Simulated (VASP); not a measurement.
# Mg2TeS: results and run times by method

The system is a crystal of composition Mg2TeS. A run at the r²SCAN level (8 atoms, 6×6×6 k mesh) finished in 9.7 min in VASP, with 2 MPI ranks on an Intel Xeon Platinum 8488C (Sapphire Rapids). Every run below took under ten minutes.

Cell: 8 atoms, space group I-42d, edges of 7.421 Å, angles of 131.4°, 131.4° and 71.2°, 28.15 Å³ per atom. Single points with forces and stress, run with VASP 6.6.1. Settings: plane waves to 520 eV with PAW (Mg, S, Te); no spin polarisation.

| Method | k mesh | Gap (eV) | Pressure (GPa) | Largest force (eV/Å) | Wall time | Hardware |
| --- | --- | --- | --- | --- | --- | --- |
| PBE | 4×4×4 | 2.38 | 0.0 | 0.002 | 66 s | 1 MPI rank, Intel Xeon Platinum 8259CL (Cascade Lake) |
| r²SCAN | 6×6×6 | 3.01 | −0.9 | 0.018 | 9.7 min | 2 MPI ranks, Intel Xeon Platinum 8488C (Sapphire Rapids) |

No ratio is drawn from the two times, since the runs differ in hardware and settings.

The r²SCAN run was launched with `mpirun -np 2 vasp_std > vasp.out`.

Times are wall-clock times, each measured once on a shared host, where other jobs can slow it. Gaps are read on the k mesh, which can miss the band edges. The results hold for the settings shown, and need not be converged.

A second look at the settings:

There is a warning in the output of one of the VASP runs behind these results (Mg2TeS, PBE, 4×4×4 mesh):

```
You have a (more or less) 'small supercell' and for smaller cells
it is recommended to use the reciprocal-space projection scheme!
The real-space optimization is not efficient for small cells and it
is also less accurate ...
Therefore, set LREAL=.FALSE. in the INCAR file.
```

LREAL = Auto evaluates the projectors on a real-space grid. That approximation is meant to save time in large cells, and LREAL = .FALSE. avoids its error.

The run was repeated with this line in the INCAR, all else as before:

```
LREAL = .FALSE.
```

The warning no longer appears.

|  | first run | second run |
| --- | --- | --- |
| gap on the k mesh (eV) | 2.38 | 2.38 |

Here the values hardly move, which could only be known by checking.

Both runs used VASP 6.6.1, the later one in a build with local bug fixes. The second took 34 s on one core of an Intel Xeon 6975P-C, on a shared host.
